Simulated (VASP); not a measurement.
# Quasiparticle energies of BiTeI in VASP, part 2 of 4

How does the gap of BiTeI change from the starting functional to GW? The cell has space group P3m1, a computed entry that need not be the common form of this compound. The start joins lattice constants measured in a paper with the fractional positions of a database entry.

VASP 6.6.1, plane waves and PAW; the level of theory is named at each step.

So far. Step 2 (Relaxation): At LDA, with these data sets, the largest force is down to 0.0020 eV/Å.

## Step 3: Ground state

This step: LDA, spin-orbit coupling; plane waves and PAW (Bi_d_GW, Te_GW, I_GW) (VASP 6.6.1).

The orbitals come from a self-consistent LDA run with a tight EDIFF and a narrow smearing. KPOINTS_OPT adds the bands along a path, which shows whether the mesh holds the band edges.

INCAR

```
SYSTEM = BiTeI
PREC = Accurate
ENCUT = 300
EDIFF = 1E-08
NELM = 100
ISMEAR = 0
SIGMA = 0.01
LREAL = .FALSE.
ALGO = Normal
GGA = CA
LNONCOLLINEAR = .TRUE.
MAGMOM = 0 0 0 0 0 0 0 0 0
NBANDS = 42
GGA_COMPAT = .FALSE.
LASPH = .TRUE.
LSORBIT = .TRUE.
LORBIT = 11
LWAVE = .TRUE.
LCHARG = .FALSE.
KPAR = 2
```

POSCAR

```
BiTeI
1.0
    4.3390000000      0.0000000000      0.0000000000
   -2.1695000000      3.7576842300      0.0000000000
    0.0000000000      0.0000000000      6.8540000000
Bi Te I
1 1 1
Direct
    0.0000000000      0.0000000000      0.9213349276
    0.6666666700      0.3333333300      0.6738720424
    0.3333333300      0.6666666700      0.2240930200
```

KPOINTS

```
Automatic mesh
0
Gamma
3 3 2
0 0 0
```

KPOINTS_OPT

```
Line mode
12
Line-mode
Reciprocal
  0.00000000   0.00000000   0.00000000 GAMMA
  0.50000000   0.00000000   0.00000000 M

  0.50000000   0.00000000   0.00000000 M
  0.33333333   0.33333333   0.00000000 K

  0.33333333   0.33333333   0.00000000 K
  0.00000000   0.00000000   0.00000000 GAMMA

  0.00000000   0.00000000   0.00000000 GAMMA
  0.00000000   0.00000000   0.50000000 A

  0.00000000   0.00000000   0.50000000 A
  0.50000000   0.00000000   0.50000000 L

  0.50000000   0.00000000   0.50000000 L
  0.33333333   0.33333333   0.50000000 H

  0.33333333   0.33333333   0.50000000 H
  0.00000000   0.00000000   0.50000000 A

  0.50000000   0.00000000   0.50000000 L
  0.50000000   0.00000000   0.00000000 M

  0.33333333   0.33333333   0.00000000 K
  0.33333333   0.33333333   0.50000000 H
```

Potentials, in the order of the species: Bi_d_GW, Te_GW and I_GW (LDA family, release 64).

Started as:

```bash
$ mpirun -np 8 vasp_ncl
```

Output:

```text
[banner, memory and clock lines left out]
running    8 mpi-ranks, on    1 nodes
 distrk:  each k-point on    4 cores,    2 groups
 distr:  one band on    1 cores,    4 groups

 POSCAR found type information on POSCAR BiTeI
 POSCAR found :  3 types and       3 ions
 [... a notice as in an earlier step ...]

 LDA part: xc-table for (Slater(with rela. corr.)+CA(PZ))
 , standard interpolation
|                                                                             |
|           W    W    AA    RRRRR   N    N  II  N    N   GGGG   !!!           |
|           W    W   A  A   R    R  NN   N  II  NN   N  G    G  !!!           |
|           W    W  A    A  R    R  N N  N  II  N N  N  G       !!!           |
|           W WW W  AAAAAA  RRRRR   N  N N  II  N  N N  G  GGG   !            |
|           WW  WW  A    A  R   R   N   NN  II  N   NN  G    G                |
|           W    W  A    A  R    R  N    N  II  N    N   GGGG   !!!           |
|                                                                             |
|     The number of bands has been changed from the values supplied in [...]  |
|     The orbitals not found in the WAVECAR file will be initialized with     |
|     random numbers, which is usually adequate. For correlated               |
|     calculations, however, you should redo the groundstate calculation.     |
|     I found NBANDS = 42. Now, NBANDS = 44.                                  |
|                                                                             |

 POSCAR, INCAR and KPOINTS ok, starting setup
 FFT: planning ... GRIDC
 FFT: planning ... GRID_SOFT
 FFT: planning ... GRID
 WAVECAR not read
 entering main loop
       N       E                     dE             d eps       ncg     rms          rms(c)
DAV:   1     0.253302817706E+03    0.25330E+03   -0.11953E+04  1044   0.107E+03
DAV:   2     0.203012602840E+02   -0.23300E+03   -0.22021E+03   876   0.365E+02
DAV:   3    -0.105634348116E+02   -0.30865E+02   -0.30148E+02  1076   0.166E+02
DAV:   4    -0.125713780591E+02   -0.20079E+01   -0.20041E+01  1152   0.456E+01
DAV:   5    -0.126375091464E+02   -0.66131E-01   -0.66112E-01  1136   0.859E+00    0.478E+00
DAV:   6    -0.125154544529E+02    0.12205E+00   -0.18767E-01  1224   0.426E+00    0.301E+00
DAV:   7    -0.125066713055E+02    0.87831E-02   -0.77945E-02   952   0.208E+00    0.121E+00
DAV:   8    -0.125066131121E+02    0.58193E-04   -0.11341E-02  1080   0.112E+00    0.316E-01
DAV:   9    -0.125064146569E+02    0.19846E-03   -0.10324E-03  1192   0.243E-01    0.973E-02
DAV:  10    -0.125063752081E+02    0.39449E-04   -0.30331E-04  1008   0.139E-01    0.270E-02
DAV:  11    -0.125063702868E+02    0.49213E-05   -0.54966E-05  1216   0.703E-02    0.902E-03
DAV:  12    -0.125063705889E+02   -0.30207E-06   -0.74002E-06  1056   0.230E-02    0.353E-03
DAV:  13    -0.125063706759E+02   -0.87000E-07   -0.15448E-06  1152   0.132E-02    0.149E-03
DAV:  14    -0.125063706644E+02    0.11522E-07   -0.29055E-07  1016   0.373E-03    0.708E-04
DAV:  15    -0.125063706585E+02    0.58171E-08   -0.60084E-08   944   0.175E-03
   1 F= -.12506371E+02 E0= -.12506371E+02  d E =-.603585E-26  mag=    -0.0000    -0.0000     0.0000
 Start KPOINTS_OPT (optional k-point list driver)
k-point batch [1-8\108]
       N       E                     dE             ncg
DAV:   1    -0.188829883932E+04   -0.28296E+04     1064
DAV:   2    -0.381158311884E+04   -0.19233E+04      832
DAV:   3    -0.409281880620E+04   -0.28124E+03     1056
DAV:   4    -0.411229903588E+04   -0.19480E+02     1168
DAV:   5    -0.411338191364E+04   -0.10829E+01     1192
DAV:   6    -0.411342126310E+04   -0.39349E-01     1216
DAV:   7    -0.411342326611E+04   -0.20030E-02     1168
DAV:   8    -0.411342338164E+04   -0.11553E-03     1176
DAV:   9    -0.411342338891E+04   -0.72675E-05     1168
DAV:  10    -0.411342338954E+04   -0.62880E-06     1168
DAV:  11    -0.411342338957E+04   -0.36415E-07      944
DAV:  12    -0.411342338958E+04   -0.34952E-08      632
[...]
k-point batch [105-108\108]
       N       E                     dE             ncg
DAV:   1     0.176297507587E+04   -0.38803E+04      568
DAV:   2     0.888296133107E+03   -0.87468E+03      448
DAV:   3     0.774616623533E+03   -0.11368E+03      552
DAV:   4     0.768634488181E+03   -0.59821E+01      600
DAV:   5     0.768433795498E+03   -0.20069E+00      568
DAV:   6     0.768419373658E+03   -0.14422E-01      600
DAV:   7     0.768418310204E+03   -0.10635E-02      616
DAV:   8     0.768418266748E+03   -0.43455E-04      568
DAV:   9     0.768418262860E+03   -0.38886E-05      608
DAV:  10     0.768418262586E+03   -0.27398E-06      552
DAV:  11     0.768418262552E+03   -0.34123E-07      472
DAV:  12     0.768418262548E+03   -0.35075E-08      352
 writing wavefunctions
```

The job ended after 3.3 min (8 MPI ranks of Intel Xeon Platinum 8488C (Sapphire Rapids), shared host; peak memory 1.6 GiB).

OUTCAR, selected parts (step 3):

```text
The static configuration has the point symmetry C_3v.

 Found      8 irreducible k-points:

   k-points           NKPTS =      8   k-points in BZ     NKDIM =      8   number of bands    NBANDS=     44

   dimension x,y,z NGX =    28 NGY =   28 NGZ =   40
   dimension x,y,z NGXF=    56 NGYF=   56 NGZF=   80

   ENCUT  =  300.0 eV  22.05 Ry    4.70 a.u.   6.13  6.13  9.68*2*pi/ulx,y,z

   NELECT =      30.0000    total number of electrons

 E-fermi :   3.7349

 k-point     1 :       0.0000    0.0000    0.0000
  band No.  band energies     occupation
    ...
     26       2.3614      1.00000
     27       2.7645      1.00000
     28       2.7645      1.00000
     29       2.7923      1.00000
     30       2.7923      1.00000
     31       4.0017      0.00000
     32       4.0017      0.00000
     33       5.5020      0.00000
     34       5.5020      0.00000
     35       5.9857      0.00000
    ...

 k-point     2 :       0.3333    0.0000    0.0000
  band No.  band energies     occupation
    ...
     26       1.6330      1.00000
     27       2.3878      1.00000
     28       2.3988      1.00000
     29       3.0226      1.00000
     30       3.0289      1.00000
     31       4.5698      0.00000
     32       4.6725      0.00000
     33       5.9314      0.00000
     34       5.9836      0.00000
     35       6.7342      0.00000
    ...

  Total       -0.4687891     -0.4687891     -0.8927198      0.0000000      0.0000000      0.0000000
  in kB       -6.7210032     -6.7210032    -12.7988720      0.0000000      0.0000000      0.0000000
  external PRESSURE =      -8.7469594 kB  Pullay stress =       0.0000000 kB

  energy-cutoff  :      300.00
  volume of cell :      111.75
      direct lattice vectors                 reciprocal lattice vectors
     4.339000000  0.000000000  0.000000000     0.230467850  0.133060675  0.000000000
    -2.169500000  3.757684230  0.000000000     0.000000000  0.266121350  0.000000000
     0.000000000  0.000000000  6.854000000     0.000000000  0.000000000  0.145900204

 POSITION                                       TOTAL-FORCE (eV/Angst)
 -----------------------------------------------------------------------------------
      0.00000      0.00000      6.31483         0.000000      0.000000     -0.267446
      2.16950      1.25256      4.61872         0.000000     -0.000000      0.266037
     -0.00000      2.50512      1.53593        -0.000000     -0.000000      0.001410
 -----------------------------------------------------------------------------------
    total drift:                                0.000005     -0.000003     -0.002028

  FREE ENERGIE OF THE ION-ELECTRON SYSTEM (eV)
  ---------------------------------------------------
  free  energy   TOTEN  =       -12.5063706585 eV

  energy  without entropy=      -12.5063706585  energy(sigma->0) =      -12.50637066

 Spin-Orbit-Coupling matrix elements
 Ion:    1  E_soc:     -1.9543696
 Ion:    2  E_soc:     -0.2792633
 Ion:    3  E_soc:     -0.3432154

 total charge
# of ion       s       p       d       f       tot
--------------------------------------------------
    1        3.613   1.141   9.985   0.018  14.756
    2        1.636   2.470   0.043   0.000   4.150
    3        1.632   3.072   0.020   0.000   4.724
--------------------------------------------------
tot          6.881   6.683  10.048   0.018  23.631

 magnetization (x)
# of ion       s       p       d       f       tot
--------------------------------------------------
    1        0.000  -0.000   0.000  -0.000  -0.000
    2        0.000   0.000  -0.000   0.000   0.000
    3        0.000  -0.000   0.000   0.000  -0.000
--------------------------------------------------
tot          0.000   0.000  -0.000  -0.000   0.000

 magnetization (y)
# of ion       s       p       d       f       tot
--------------------------------------------------
    1        0.000   0.000   0.000   0.000   0.000
    2       -0.000   0.000   0.000   0.000   0.000
    3        0.000   0.000   0.000   0.000   0.000
--------------------------------------------------
tot         -0.000   0.000   0.000   0.000   0.000

 magnetization (z)
# of ion       s       p       d       f       tot
--------------------------------------------------
    1       -0.000  -0.000   0.000   0.000  -0.000
    2        0.000  -0.000   0.000   0.000  -0.000
    3        0.000   0.000  -0.000   0.000   0.000
--------------------------------------------------
tot         -0.000  -0.000  -0.000   0.000  -0.000

[... 2 parts as in an earlier step ...]

[... 7 further parts left out ...]
```

LASPH is on here and off in scalar runs of this session, so a comparison with those holds both changes. VASP adds spin-orbit coupling inside the spheres on scalar-relativistic partial waves, which describe the 6p1/2 states imperfectly, so such gaps can be off by a tenth of an eV or more.

Numbers from this step:

```yaml
free_energy_toten: -12.51 eV
fermi_energy: 3.735 eV
pressure: -0.8747 GPa
least_gap_on_mesh_and_path: 0.1923 eV
least_direct_gap_on_mesh_and_path: 0.1923 eV
```

The spin moment in the PAW sphere vanishes on all atoms.

On-site spin-orbit energy by atom:

```tsv
atom	on-site spin-orbit energy (eV)
Bi1	-1.95
Te2	-0.28
I3	-0.34
```

The highest empty bands on the path are converged less tightly, to about 0.1 eV. Electronic bands along the path, in eV, zero at the valence-band top; v1 is the highest filled band, c1 the lowest empty one:

```tsv
point	v4	v3	v2	v1	c1	c2	c3	c4
Γ	-0.75	-0.75	-0.72	-0.72	0.49	0.49	1.99	1.99
0.55 of the way	-1.03	-1.02	-0.45	-0.43	1.03	1.17	2.33	2.44
M	-1.21	-1.21	-0.54	-0.54	1.05	1.05	2.44	2.44
0.55 of the way	-2.06	-1.92	-1.18	-1.12	2.03	2.31	2.92	3.14
K	-2.34	-2.32	-1.61	-1.61	2.59	2.81	3.46	3.86
0.55 of the way	-1.08	-1.03	-0.60	-0.57	1.32	1.59	2.33	2.52
Γ	-0.75	-0.75	-0.72	-0.72	0.49	0.49	1.99	1.99
0.55 of the way	-0.61	-0.61	-0.39	-0.39	0.37	0.37	1.78	1.78
A	-0.52	-0.52	-0.21	-0.21	0.30	0.30	1.62	1.62
0.45 of the way	-1.34	-1.33	-0.84	-0.81	1.45	1.46	2.71	2.73
L	-1.57	-1.57	-1.15	-1.15	1.62	1.62	2.26	2.26
0.45 of the way	-1.37	-1.22	-1.05	-0.94	1.44	1.71	2.23	2.48
H	-1.11	-0.99	-0.63	-0.62	1.15	1.58	1.98	2.54
0.45 of the way	-1.53	-1.41	-0.51	-0.50	1.33	1.48	2.88	2.98
A	-0.52	-0.52	-0.21	-0.21	0.30	0.30	1.62	1.62
jump to L	-1.57	-1.57	-1.15	-1.15	1.62	1.62	2.26	2.26
0.45 of the way	-1.44	-1.44	-1.11	-1.09	1.51	1.53	2.66	2.69
M	-1.21	-1.21	-0.54	-0.54	1.05	1.05	2.44	2.44
jump to K	-2.34	-2.32	-1.61	-1.61	2.59	2.81	3.46	3.86
0.45 of the way	-1.77	-1.72	-1.22	-1.21	2.03	2.34	2.82	3.28
H	-1.11	-0.99	-0.63	-0.62	1.15	1.58	1.98	2.54
```

Of the projections kept (Bi, Te, I), the largest for each band there, as a share of the weight inside these atoms' spheres; weight between the spheres isn't counted:

```tsv
point	v4	v3	v2	v1	c1	c2	c3	c4
Γ	Te 0.73	Te 0.73	Te 0.66	Te 0.66	Te 0.42	Te 0.42	Bi 0.49	Bi 0.49
M	I 0.57	I 0.57	Te 0.47	Te 0.47	Bi 0.51	Bi 0.51	Bi 0.51	Bi 0.51
K	Te 0.67	I 0.51	I 0.47	Te 0.40	Bi 0.38	Te 0.44	Bi 0.38	Te 0.42
Γ	Te 0.73	Te 0.73	Te 0.66	Te 0.66	Te 0.42	Te 0.42	Bi 0.49	Bi 0.49
A	Te 0.60	Te 0.60	Te 0.52	Te 0.52	Te 0.46	Te 0.46	Bi 0.62	Bi 0.62
L	Te 0.48	Te 0.48	I 0.58	I 0.58	Te 0.41	Te 0.41	Bi 0.46	Bi 0.46
```

The cell has a gap of 0.192 eV on mesh and path. Forces of up to 0.27 eV/Å remain in these settings.

## Step 4: Empty bands, SOC yes, program vasp ncl

The next step needs empty bands that the ground-state run didn't converge, so the Hamiltonian is diagonalised exactly for NBANDS bands, in a single step. LOPTICS writes the k-derivatives of the orbitals (WAVEDER), which give the long-wavelength limit of the screening.

INCAR

```
SYSTEM = BiTeI
PREC = Accurate
ENCUT = 300
ISMEAR = 0
SIGMA = 0.01
LREAL = .FALSE.
GGA = CA
LNONCOLLINEAR = .TRUE.
MAGMOM = 0 0 0 0 0 0 0 0 0
NBANDS = 672
GGA_COMPAT = .FALSE.
LASPH = .TRUE.
LSORBIT = .TRUE.
ALGO = Exact
NELM = 1
LWAVE = .TRUE.
LCHARG = .FALSE.
LOPTICS = .TRUE.
NEDOS = 1000
CSHIFT = 0.1
```

POSCAR is that of step 3.

KPOINTS is that of step 3.

Started as:

```bash
$ mpirun -np 8 vasp_ncl
```

Output:

```text
[banner, memory and clock lines left out]
running    8 mpi-ranks, on    1 nodes
 distrk:  each k-point on    8 cores,    1 groups
 distr:  one band on    1 cores,    8 groups

 POSCAR found type information on POSCAR BiTeI
 POSCAR found :  3 types and       3 ions
 [... a notice as in an earlier step ...]

 LDA part: xc-table for (Slater(with rela. corr.)+CA(PZ))
 , standard interpolation
 found WAVECAR, reading the header
  number of bands has changed, file:    44 present:   672
  trying to continue reading WAVECAR, but it might fail
 POSCAR, INCAR and KPOINTS ok, starting setup
 FFT: planning ... GRIDC
 FFT: planning ... GRID_SOFT
 FFT: planning ... GRID
 reading WAVECAR
 random initialization beyond band           44
 the WAVECAR file was read successfully
 initial charge from wavefunction
 entering main loop
       N       E                     dE             d eps       ncg     rms          rms(c)
DIA:   1    -0.125063706592E+02   -0.12506E+02    0.00000E+00     0   0.000E+00
   1 F= -.12506371E+02 E0= -.12506371E+02  d E =-.305689E-41  mag=    -0.0000     0.0000    -0.0000
 writing wavefunctions
 optical routines
 imaginary and real dielectric function
 recalculating local potential from charge density
 direction            1
 direction            2
 direction            3
```

The job ended after 2.2 min (8 MPI ranks; peak memory 3 GiB; 14 min of CPU time).

Parts of OUTCAR (step 4):

```text
The static configuration has the point symmetry C_3v.

 Found      8 irreducible k-points:

   k-points           NKPTS =      8   k-points in BZ     NKDIM =      8   number of bands    NBANDS=    672

   NELECT =      30.0000    total number of electrons

 E-fermi :   3.3947

 k-point     1 :       0.0000    0.0000    0.0000
  band No.  band energies     occupation
    ...
     26       2.3614      1.00000
     27       2.7644      1.00000
     28       2.7644      1.00000
     29       2.7923      1.00000
     30       2.7923      1.00000
     31       4.0017      0.00000
     32       4.0017      0.00000
     33       5.5020      0.00000
     34       5.5020      0.00000
     35       5.9856      0.00000
    ...

 k-point     2 :       0.3333    0.0000    0.0000
  band No.  band energies     occupation
    ...
     26       1.6330      1.00000
     27       2.3878      1.00000
     28       2.3988      1.00000
     29       3.0226      1.00000
     30       3.0289      1.00000
     31       4.5697      0.00000
     32       4.6725      0.00000
     33       5.9314      0.00000
     34       5.9836      0.00000
     35       6.7342      0.00000
    ...

  Total       -0.4680169     -0.4680169     -0.8918752     -0.0000000      0.0000000      0.0000000
  in kB       -6.7099315     -6.7099315    -12.7867641     -0.0000000      0.0000000      0.0000000
  external PRESSURE =      -8.7355423 kB  Pullay stress =       0.0000000 kB

 POSITION                                       TOTAL-FORCE (eV/Angst)
 -----------------------------------------------------------------------------------
      0.00000      0.00000      6.31483         0.000000     -0.000000     -0.267497
      2.16950      1.25256      4.61872         0.000000     -0.000000      0.266063
     -0.00000      2.50512      1.53593        -0.000000      0.000000      0.001434
 -----------------------------------------------------------------------------------
    total drift:                                0.000005     -0.000003     -0.002149

  FREE ENERGIE OF THE ION-ELECTRON SYSTEM (eV)
  ---------------------------------------------------
  free  energy   TOTEN  =       -12.5063706592 eV

  energy  without entropy=      -12.5063706592  energy(sigma->0) =      -12.50637066

 plasma frequency squared (from intraband transitions) (eV^2)
  --------------------------------------------------------------------------------------
       0.000       0.000       0.000
       0.000       0.000       0.000
       0.000       0.000       0.000

 Spin-Orbit-Coupling matrix elements
 Ion:    1  E_soc:     -1.9543649
 Ion:    2  E_soc:     -0.2792663
 Ion:    3  E_soc:     -0.3432119

[... 8 parts as in an earlier step ...]

[... 4 further parts left out ...]
```

The gap is read on the k-mesh alone, so it is an upper bound where the band edges lie off the mesh, and a coarse mesh can show a gap where there is none.

A gap read on the k-mesh alone can miss the band edges.

Numbers from this step:

| Item | Value |
| --- | --- |
| gap on the k-mesh | 0.5060 eV |
| least direct gap on the k-mesh | 0.5060 eV |

WAVECAR now holds 672 bands for 30 electrons. Its independent-particle dielectric tensor has xx, yy, zz = 28.0, 28.0, 22.5 on this mesh. It isn't tested for convergence in mesh or bands and lacks local fields, and at a small direct gap a coarse mesh makes it too large, which overscreens the GW step.

(Continued in part 3 of 4.)

[Lines on the potential files, build, host, timing and source positions are cut from VASP's logs without a mark.]

[Logs are printed without paths, hosts, clocks, repeated set-up lines and the standing remarks that a program may print on its own settings, such as how far it seeks lower states.]

[Hosts, paths, dates, database ids (printed as entryN), source tags and the programs' standing remarks are cut or masked in the printed files.]

[Pressures printed for these runs are not shown converged in the cutoff: they can be off by several GPa and have the wrong sign.]

[In band tables of VASP the shares of atoms and orbitals are scaled to a sum of 1 inside the atoms' spheres.]
